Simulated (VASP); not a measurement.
# Ni3Se2: melt and quench, part 3 of 10

Aim: melt Ni3Se2, cool it fast and look at the structure left behind. The start is a cell from a database of measured crystal structures.

VASP 6.6.1, plane waves and PAW; the level of theory is named at each step.

So far. Step 2 (Relax the host): The run ended after 16 ionic steps, 0.081 eV below its first step, once forces and stress met EDIFFG = -0.02. Step 3 (Relax the host again, on a new basis): The start already met the threshold, so nothing moved.

The database entry behind the starting cell has ideal inner coordinates that were not refined, so it need not match the best structure at ambient conditions.

## 4. Molecular dynamics, ensemble rescale, TEBEG 2500

This step: PBEsol, no spin polarisation; plane waves and PAW (Se, Ni) (VASP 6.6.1).

System of this step: Ni3Se2. Symmetry: R32, No. 155, trigonal system. Conventional cell: a = 6.095 Å, b = 6.095 Å, c = 7.291 Å, α = 90.00°, β = 90.00°, γ = 120.00°. Nearest to Se lie 6 Ni at 2.40 to 2.43 Å. Ni has 4 Se at 2.40 to 2.43 Å and 4 Ni at 2.59 to 2.61 Å nearest. Farther neighbours and most contacts between anions are not listed.

Few k-points, a looser threshold and, at fixed cell, a modest cutoff make many steps affordable, at some cost in the accuracy of forces and more in that of pressure. The electronic smearing is set to the highest ionic temperature of the stage, and to no less than 300 K.

Contents of INCAR:

```
SYSTEM = Ni3Se2
PREC = Normal
ENCUT = 230
EDIFF = 1E-04
NELM = 120
ISMEAR = -1
SIGMA = 0.2154
LREAL = Auto
ALGO = VeryFast
GGA = PS
LWAVE = .FALSE.
LCHARG = .FALSE.
NCORE = 4
IBRION = 0
NSW = 150
POTIM = 2
TEBEG = 2500
TEEND = 2500
ISYM = 0
ISIF = 2
NELMIN = 4
MAXMIX = 40
NBLOCK = 5
RANDOM_SEED = 574562 0 0
NWRITE = 1
MDALGO = 0
SMASS = -1
```

Contents of POSCAR:

```
Ni3Se2
1.0
    6.0950970520      3.5190059237      4.8604972879
   -6.0950970520      3.5190059237      4.8604972879
    0.0000000000     -7.0380118474      4.8604972879
Se Ni
16 24
Direct
    0.3804858708      0.3804858708      0.3804858709
    0.3804858709      0.3804858709      0.8804858708
    0.3804858708      0.8804858708      0.3804858709
    0.3804858708      0.8804858708      0.8804858708
    0.8804858708      0.3804858708      0.3804858709
    0.8804858708      0.3804858708      0.8804858708
    0.8804858708      0.8804858708      0.3804858709
    0.8804858708      0.8804858708      0.8804858708
    0.1195141292      0.1195141292      0.1195141291
    0.1195141292      0.1195141292      0.6195141291
    0.1195141292      0.6195141292      0.1195141292
    0.1195141291      0.6195141291      0.6195141291
    0.6195141292      0.1195141292      0.1195141292
    0.6195141291      0.1195141291      0.6195141291
    0.6195141291      0.6195141291      0.1195141292
    0.6195141291      0.6195141291      0.6195141291
    0.1263807753      0.3736192247      0.2500000000
    0.1263807753      0.3736192247      0.7500000000
    0.1263807753      0.8736192247      0.2500000000
    0.1263807753      0.8736192247      0.7500000000
    0.6263807753      0.3736192247      0.2500000000
    0.6263807753      0.3736192247      0.7500000000
    0.6263807753      0.8736192247      0.2500000000
    0.6263807753      0.8736192247      0.7500000000
    0.3736192247      0.2500000000      0.1263807753
    0.3736192247      0.2500000000      0.6263807753
    0.3736192247      0.7500000000      0.1263807753
    0.3736192247      0.7500000000      0.6263807753
    0.8736192247      0.2500000000      0.1263807753
    0.8736192247      0.2500000000      0.6263807753
    0.8736192247      0.7500000000      0.1263807753
    0.8736192247      0.7500000000      0.6263807753
    0.2500000000      0.1263807753      0.3736192247
    0.2500000000      0.1263807753      0.8736192247
    0.2500000000      0.6263807753      0.3736192247
    0.2500000000      0.6263807753      0.8736192247
    0.7500000000      0.1263807753      0.3736192247
    0.7500000000      0.1263807753      0.8736192247
    0.7500000000      0.6263807753      0.3736192247
    0.7500000000      0.6263807753      0.8736192247
```

Contents of KPOINTS:

```
Automatic mesh
0
Gamma
2 2 2
0 0 0
```

PAW data sets: Se and Ni (PBE family, release 64).

On the command line:

```console
mpirun -np 4 vasp_std
```

The program printed:

```text
[banner, memory and clock lines left out]
running    4 mpi-ranks, on    1 nodes
 distrk:  each k-point on    4 cores,    1 groups
 distr:  one band on    4 cores,    1 groups

 POSCAR found type information on POSCAR SeNi
 POSCAR found :  2 types and      40 ions
 [... a notice as in an earlier step ...]

 LDA part: xc-table for (Slater+PW92), standard interpolation
 POSCAR, INCAR and KPOINTS ok, starting setup
 FFT: planning ... GRIDC
 FFT: planning ... GRID_SOFT
 FFT: planning ... GRID
 WAVECAR not read
 prediction of wavefunctions initialized - no I/O
 entering main loop
       N       E                     dE             d eps       ncg     rms          rms(c)
RMM:   1     0.152349220767E+04    0.15235E+04   -0.82088E+04  1608   0.919E+02
RMM:   2     0.135769604375E+03   -0.13877E+04   -0.16407E+04  1608   0.249E+02
RMM:   3    -0.128028857199E+03   -0.26380E+03   -0.28035E+03  1608   0.108E+02
RMM:   4    -0.202113092189E+03   -0.74084E+02   -0.57160E+02  1608   0.640E+01
RMM:   5    -0.227286783749E+03   -0.25174E+02   -0.20432E+02  1608   0.330E+01
RMM:   6    -0.235864737824E+03   -0.85780E+01   -0.73830E+01  1608   0.237E+01
RMM:   7    -0.239123379947E+03   -0.32586E+01   -0.30135E+01  1608   0.118E+01
RMM:   8    -0.240440917671E+03   -0.13175E+01   -0.12259E+01  1608   0.926E+00
RMM:   9    -0.241316600143E+03   -0.87568E+00   -0.85841E+00  4457   0.453E+00
RMM:  10    -0.241400647586E+03   -0.84047E-01   -0.97774E-01  4823   0.950E-01
RMM:  11    -0.241411272072E+03   -0.10624E-01   -0.88261E-02  5191   0.324E-01
RMM:  12    -0.241414105202E+03   -0.28331E-02   -0.27498E-02  4135   0.127E-01    0.480E+01
RMM:  13    -0.256635864806E+03   -0.15222E+02   -0.48945E+02  6168   0.647E+01    0.505E+01
RMM:  14    -0.220350642034E+03    0.36285E+02   -0.14726E+02  6154   0.329E+01    0.111E+01
RMM:  15    -0.219890171052E+03    0.46047E+00   -0.13399E+00  6085   0.227E+00    0.357E+00
RMM:  16    -0.220062932668E+03   -0.17276E+00   -0.61967E-01  5452   0.200E+00    0.645E+00
RMM:  17    -0.219797805604E+03    0.26513E+00   -0.36739E-01  4783   0.154E+00    0.755E-01
RMM:  18    -0.219811298786E+03   -0.13493E-01   -0.49915E-02  3673   0.570E-01    0.167E+00
RMM:  19    -0.219793578480E+03    0.17720E-01   -0.22951E-02  3299   0.469E-01    0.307E-01
RMM:  20    -0.219793569228E+03    0.92521E-05   -0.34267E-03  3308   0.139E-01    0.244E-01
RMM:  21    -0.219793559407E+03    0.98212E-05   -0.11962E-03  3207   0.954E-02    0.115E-01
RMM:  22    -0.219793622915E+03   -0.63508E-04   -0.57174E-04  2756   0.631E-02
      1 T=  2500. E= -.20719070E+03 F= -.21979362E+03 E0= -.21759791E+03  EK= 0.12603E+02 SP= 0.00E+00 SK= 0.00E+00
 bond charge predicted
       N       E                     dE             d eps       ncg     rms          rms(c)
RMM:   1    -0.219507708297E+03    0.28585E+00   -0.52714E+01  3216   0.157E+01    0.127E+00
RMM:   2    -0.219734386614E+03   -0.22668E+00   -0.22270E+00  3216   0.453E+00    0.246E+00
RMM:   3    -0.219725831563E+03    0.85551E-02   -0.38886E-01  3216   0.187E+00    0.110E+00
RMM:   4    -0.219728828545E+03   -0.29970E-02   -0.87873E-02  3289   0.884E-01    0.897E-01
RMM:   5    -0.219726640310E+03    0.21882E-02   -0.24604E-02  3253   0.467E-01    0.522E-01
RMM:   6    -0.219725570435E+03    0.10699E-02   -0.84368E-03  3267   0.252E-01    0.509E-01
RMM:   7    -0.219725090333E+03    0.48010E-03   -0.68369E-03  3219   0.238E-01    0.436E-01
RMM:   8    -0.219724059307E+03    0.10310E-02   -0.29870E-03  3216   0.161E-01    0.166E-01
RMM:   9    -0.219723923074E+03    0.13623E-03   -0.71571E-04  2869   0.696E-02    0.722E-02
RMM:  10    -0.219723864334E+03    0.58740E-04   -0.32472E-04  2086   0.434E-02
      2 T=  2486. E= -.20719073E+03 F= -.21972386E+03 E0= -.21752137E+03  EK= 0.12533E+02 SP= 0.00E+00 SK= 0.00E+00
[... from here on, the cycles between the ionic steps are left out ...]
      3 T=  2452. E= -.20719094E+03 F= -.21955206E+03 E0= -.21734073E+03  EK= 0.12361E+02 SP= 0.00E+00 SK= 0.00E+00
      5 T=  2330. E= -.20718741E+03 F= -.21893217E+03 E0= -.21669581E+03  EK= 0.11745E+02 SP= 0.00E+00 SK= 0.00E+00
      7 T=  2393. E= -.20587351E+03 F= -.21793544E+03 E0= -.21566458E+03  EK= 0.12062E+02 SP= 0.00E+00 SK= 0.00E+00
      9 T=  2125. E= -.20587194E+03 F= -.21658431E+03 E0= -.21427164E+03  EK= 0.10712E+02 SP= 0.00E+00 SK= 0.00E+00
     11 T=  2500. E= -.20240856E+03 F= -.21501148E+03 E0= -.21265301E+03  EK= 0.12603E+02 SP= 0.00E+00 SK= 0.00E+00
     13 T=  2123. E= -.20232141E+03 F= -.21302576E+03 E0= -.21061081E+03  EK= 0.10704E+02 SP= 0.00E+00 SK= 0.00E+00
     15 T=  1742. E= -.20231716E+03 F= -.21109828E+03 E0= -.20862637E+03  EK= 0.87811E+01 SP= 0.00E+00 SK= 0.00E+00
     17 T=  2329. E= -.19749699E+03 F= -.20923705E+03 E0= -.20670357E+03  EK= 0.11740E+02 SP= 0.00E+00 SK= 0.00E+00
     19 T=  2001. E= -.19749595E+03 F= -.20758509E+03 E0= -.20498651E+03  EK= 0.10089E+02 SP= 0.00E+00 SK= 0.00E+00
     21 T=  2500. E= -.19385752E+03 F= -.20646045E+03 E0= -.20380170E+03  EK= 0.12603E+02 SP= 0.00E+00 SK= 0.00E+00
     23 T=  2337. E= -.19381206E+03 F= -.20559259E+03 E0= -.20287101E+03  EK= 0.11781E+02 SP= 0.00E+00 SK= 0.00E+00
     25 T=  2221. E= -.19381377E+03 F= -.20501149E+03 E0= -.20223505E+03  EK= 0.11198E+02 SP= 0.00E+00 SK= 0.00E+00
     27 T=  2459. E= -.19217750E+03 F= -.20457246E+03 E0= -.20174885E+03  EK= 0.12395E+02 SP= 0.00E+00 SK= 0.00E+00
     29 T=  2385. E= -.19217682E+03 F= -.20420198E+03 E0= -.20134062E+03  EK= 0.12025E+02 SP= 0.00E+00 SK= 0.00E+00
     31 T=  2500. E= -.19135604E+03 F= -.20395897E+03 E0= -.20107060E+03  EK= 0.12603E+02 SP= 0.00E+00 SK= 0.00E+00
     33 T=  2491. E= -.19135502E+03 F= -.20391190E+03 E0= -.20100554E+03  EK= 0.12557E+02 SP= 0.00E+00 SK= 0.00E+00
     35 T=  2519. E= -.19135668E+03 F= -.20405691E+03 E0= -.20113909E+03  EK= 0.12700E+02 SP= 0.00E+00 SK= 0.00E+00
     37 T=  2523. E= -.19156634E+03 F= -.20428333E+03 E0= -.20135814E+03  EK= 0.12717E+02 SP= 0.00E+00 SK= 0.00E+00
     39 T=  2558. E= -.19156767E+03 F= -.20446238E+03 E0= -.20153278E+03  EK= 0.12895E+02 SP= 0.00E+00 SK= 0.00E+00
     41 T=  2500. E= -.19191522E+03 F= -.20451815E+03 E0= -.20158589E+03  EK= 0.12603E+02 SP= 0.00E+00 SK= 0.00E+00
     43 T=  2490. E= -.19191452E+03 F= -.20446620E+03 E0= -.20153243E+03  EK= 0.12552E+02 SP= 0.00E+00 SK= 0.00E+00
     45 T=  2469. E= -.19191453E+03 F= -.20436236E+03 E0= -.20142739E+03  EK= 0.12448E+02 SP= 0.00E+00 SK= 0.00E+00
     47 T=  2487. E= -.19170005E+03 F= -.20423746E+03 E0= -.20130022E+03  EK= 0.12537E+02 SP= 0.00E+00 SK= 0.00E+00
     49 T=  2456. E= -.19170112E+03 F= -.20408234E+03 E0= -.20114140E+03  EK= 0.12381E+02 SP= 0.00E+00 SK= 0.00E+00
     51 T=  2500. E= -.19128349E+03 F= -.20388642E+03 E0= -.20094079E+03  EK= 0.12603E+02 SP= 0.00E+00 SK= 0.00E+00
     53 T=  2452. E= -.19128205E+03 F= -.20364167E+03 E0= -.20069093E+03  EK= 0.12360E+02 SP= 0.00E+00 SK= 0.00E+00
     55 T=  2402. E= -.19128142E+03 F= -.20338987E+03 E0= -.20043474E+03  EK= 0.12108E+02 SP= 0.00E+00 SK= 0.00E+00
     57 T=  2481. E= -.19067560E+03 F= -.20318407E+03 E0= -.20022504E+03  EK= 0.12508E+02 SP= 0.00E+00 SK= 0.00E+00
     59 T=  2457. E= -.19067519E+03 F= -.20306288E+03 E0= -.20010002E+03  EK= 0.12388E+02 SP= 0.00E+00 SK= 0.00E+00
     61 T=  2500. E= -.19045968E+03 F= -.20306261E+03 E0= -.20009468E+03  EK= 0.12603E+02 SP= 0.00E+00 SK= 0.00E+00
     63 T=  2522. E= -.19046075E+03 F= -.20317515E+03 E0= -.20020019E+03  EK= 0.12714E+02 SP= 0.00E+00 SK= 0.00E+00
     65 T=  2557. E= -.19046218E+03 F= -.20335324E+03 E0= -.20036959E+03  EK= 0.12891E+02 SP= 0.00E+00 SK= 0.00E+00
     67 T=  2517. E= -.19084332E+03 F= -.20353374E+03 E0= -.20054011E+03  EK= 0.12690E+02 SP= 0.00E+00 SK= 0.00E+00
     69 T=  2546. E= -.19084340E+03 F= -.20367753E+03 E0= -.20067318E+03  EK= 0.12834E+02 SP= 0.00E+00 SK= 0.00E+00
     71 T=  2500. E= -.19116418E+03 F= -.20376710E+03 E0= -.20075227E+03  EK= 0.12603E+02 SP= 0.00E+00 SK= 0.00E+00
     73 T=  2505. E= -.19116476E+03 F= -.20379087E+03 E0= -.20076688E+03  EK= 0.12626E+02 SP= 0.00E+00 SK= 0.00E+00
     75 T=  2490. E= -.19116637E+03 F= -.20371798E+03 E0= -.20068795E+03  EK= 0.12552E+02 SP= 0.00E+00 SK= 0.00E+00
     77 T=  2472. E= -.19102294E+03 F= -.20348261E+03 E0= -.20045030E+03  EK= 0.12460E+02 SP= 0.00E+00 SK= 0.00E+00
     79 T=  2381. E= -.19102354E+03 F= -.20302649E+03 E0= -.19999522E+03  EK= 0.12003E+02 SP= 0.00E+00 SK= 0.00E+00
     81 T=  2500. E= -.18976521E+03 F= -.20236814E+03 E0= -.19934006E+03  EK= 0.12603E+02 SP= 0.00E+00 SK= 0.00E+00
     83 T=  2348. E= -.18975023E+03 F= -.20158938E+03 E0= -.19856526E+03  EK= 0.11839E+02 SP= 0.00E+00 SK= 0.00E+00
     85 T=  2238. E= -.18974515E+03 F= -.20102874E+03 E0= -.19800774E+03  EK= 0.11284E+02 SP= 0.00E+00 SK= 0.00E+00
     87 T=  2512. E= -.18833746E+03 F= -.20099845E+03 E0= -.19797825E+03  EK= 0.12661E+02 SP= 0.00E+00 SK= 0.00E+00
     89 T=  2609. E= -.18834346E+03 F= -.20149736E+03 E0= -.19847676E+03  EK= 0.13154E+02 SP= 0.00E+00 SK= 0.00E+00
     91 T=  2500. E= -.18958858E+03 F= -.20219151E+03 E0= -.19916951E+03  EK= 0.12603E+02 SP= 0.00E+00 SK= 0.00E+00
     93 T=  2606. E= -.18958378E+03 F= -.20271924E+03 E0= -.19969645E+03  EK= 0.13135E+02 SP= 0.00E+00 SK= 0.00E+00
     95 T=  2657. E= -.18958255E+03 F= -.20297807E+03 E0= -.19995533E+03  EK= 0.13396E+02 SP= 0.00E+00 SK= 0.00E+00
     97 T=  2496. E= -.19040569E+03 F= -.20299067E+03 E0= -.19996985E+03  EK= 0.12585E+02 SP= 0.00E+00 SK= 0.00E+00
     99 T=  2468. E= -.19040524E+03 F= -.20284712E+03 E0= -.19983035E+03  EK= 0.12442E+02 SP= 0.00E+00 SK= 0.00E+00
    101 T=  2500. E= -.19000571E+03 F= -.20260863E+03 E0= -.19959917E+03  EK= 0.12603E+02 SP= 0.00E+00 SK= 0.00E+00
    103 T=  2440. E= -.19000458E+03 F= -.20230449E+03 E0= -.19930689E+03  EK= 0.12300E+02 SP= 0.00E+00 SK= 0.00E+00
    105 T=  2370. E= -.19000487E+03 F= -.20195213E+03 E0= -.19897079E+03  EK= 0.11947E+02 SP= 0.00E+00 SK= 0.00E+00
    107 T=  2461. E= -.18915904E+03 F= -.20156480E+03 E0= -.19860286E+03  EK= 0.12406E+02 SP= 0.00E+00 SK= 0.00E+00
    109 T=  2381. E= -.18915823E+03 F= -.20115996E+03 E0= -.19821963E+03  EK= 0.12002E+02 SP= 0.00E+00 SK= 0.00E+00
    111 T=  2500. E= -.18821411E+03 F= -.20081704E+03 E0= -.19789835E+03  EK= 0.12603E+02 SP= 0.00E+00 SK= 0.00E+00
    113 T=  2456. E= -.18821113E+03 F= -.20059110E+03 E0= -.19769374E+03  EK= 0.12380E+02 SP= 0.00E+00 SK= 0.00E+00
    115 T=  2446. E= -.18821150E+03 F= -.20054073E+03 E0= -.19766305E+03  EK= 0.12329E+02 SP= 0.00E+00 SK= 0.00E+00
    117 T=  2516. E= -.18797997E+03 F= -.20066240E+03 E0= -.19780215E+03  EK= 0.12682E+02 SP= 0.00E+00 SK= 0.00E+00
    119 T=  2565. E= -.18798113E+03 F= -.20091107E+03 E0= -.19806549E+03  EK= 0.12930E+02 SP= 0.00E+00 SK= 0.00E+00
    121 T=  2500. E= -.18861591E+03 F= -.20121883E+03 E0= -.19838458E+03  EK= 0.12603E+02 SP= 0.00E+00 SK= 0.00E+00
    123 T=  2560. E= -.18861558E+03 F= -.20152185E+03 E0= -.19869588E+03  EK= 0.12906E+02 SP= 0.00E+00 SK= 0.00E+00
    125 T=  2610. E= -.18861689E+03 F= -.20177406E+03 E0= -.19895374E+03  EK= 0.13157E+02 SP= 0.00E+00 SK= 0.00E+00
    127 T=  2512. E= -.18925932E+03 F= -.20192436E+03 E0= -.19910722E+03  EK= 0.12665E+02 SP= 0.00E+00 SK= 0.00E+00
    129 T=  2521. E= -.18925997E+03 F= -.20196634E+03 E0= -.19914976E+03  EK= 0.12706E+02 SP= 0.00E+00 SK= 0.00E+00
    131 T=  2500. E= -.18929200E+03 F= -.20189493E+03 E0= -.19907576E+03  EK= 0.12603E+02 SP= 0.00E+00 SK= 0.00E+00
    133 T=  2467. E= -.18929200E+03 F= -.20172770E+03 E0= -.19890177E+03  EK= 0.12436E+02 SP= 0.00E+00 SK= 0.00E+00
    135 T=  2421. E= -.18929146E+03 F= -.20149703E+03 E0= -.19865963E+03  EK= 0.12206E+02 SP= 0.00E+00 SK= 0.00E+00
    137 T=  2477. E= -.18877048E+03 F= -.20125822E+03 E0= -.19840399E+03  EK= 0.12488E+02 SP= 0.00E+00 SK= 0.00E+00
    139 T=  2446. E= -.18876925E+03 F= -.20109839E+03 E0= -.19822269E+03  EK= 0.12329E+02 SP= 0.00E+00 SK= 0.00E+00
    141 T=  2500. E= -.18852761E+03 F= -.20113054E+03 E0= -.19822910E+03  EK= 0.12603E+02 SP= 0.00E+00 SK= 0.00E+00
    143 T=  2557. E= -.18852849E+03 F= -.20141843E+03 E0= -.19848887E+03  EK= 0.12890E+02 SP= 0.00E+00 SK= 0.00E+00
    145 T=  2655. E= -.18853124E+03 F= -.20191780E+03 E0= -.19896010E+03  EK= 0.13387E+02 SP= 0.00E+00 SK= 0.00E+00
    147 T=  2554. E= -.18959292E+03 F= -.20246605E+03 E0= -.19948321E+03  EK= 0.12873E+02 SP= 0.00E+00 SK= 0.00E+00
    149 T=  2640. E= -.18959490E+03 F= -.20290589E+03 E0= -.19990294E+03  EK= 0.13311E+02 SP= 0.00E+00 SK= 0.00E+00
Information: wavefunction orthogonal band  200  0.8787
Information: wavefunction orthogonal band  200  0.8964
Information: wavefunction orthogonal band  201  0.8804
Information: wavefunction orthogonal band  194  0.8942
Information: wavefunction orthogonal band  195  0.8996
Information: wavefunction orthogonal band  199  0.8995
Information: wavefunction orthogonal band  200  0.8566
Information: wavefunction orthogonal band  201  0.8976
 bond charge predicted
 prediction of wavefunctions
       N       E                     dE             d eps       ncg     rms          rms(c)
RMM:   1    -0.203048597203E+03   -0.14273E+00   -0.85878E-02  3431   0.566E-01    0.747E-02
RMM:   2    -0.203050254422E+03   -0.16572E-02   -0.21894E-02  4280   0.241E-01    0.706E-02
RMM:   3    -0.203050399497E+03   -0.14508E-03   -0.23921E-03  3608   0.740E-02    0.222E-02
RMM:   4    -0.203050428364E+03   -0.28867E-04   -0.33372E-04  2204   0.304E-02
    150 T=  2669. E= -.18959495E+03 F= -.20305043E+03 E0= -.20003980E+03  EK= 0.13455E+02 SP= 0.00E+00 SK= 0.00E+00
Information: wavefunction orthogonal band  198  0.8810
Information: wavefunction orthogonal band  199  0.8767
Information: wavefunction orthogonal band  200  0.8976
 bond charge predicted
 prediction of wavefunctions
 wavefunctions rotated
```

Elapsed: 32 min, on 4 MPI ranks of AMD EPYC 9R14 (Zen 4), shared host; peak memory 0.91 GiB.

(Continued in part 4 of 10.)

[Lines on the potential files, build, host, timing and source positions are cut from VASP's logs without a mark.]

[Logs are printed without paths, hosts, clocks, repeated set-up lines and the standing remarks that a program may print on its own settings, such as how far it seeks lower states.]

[Hosts, paths, dates, database ids (printed as entryN), source tags and the programs' standing remarks are cut or masked in the printed files.]

[Runs that stopped without an error message from VASP are left out.]
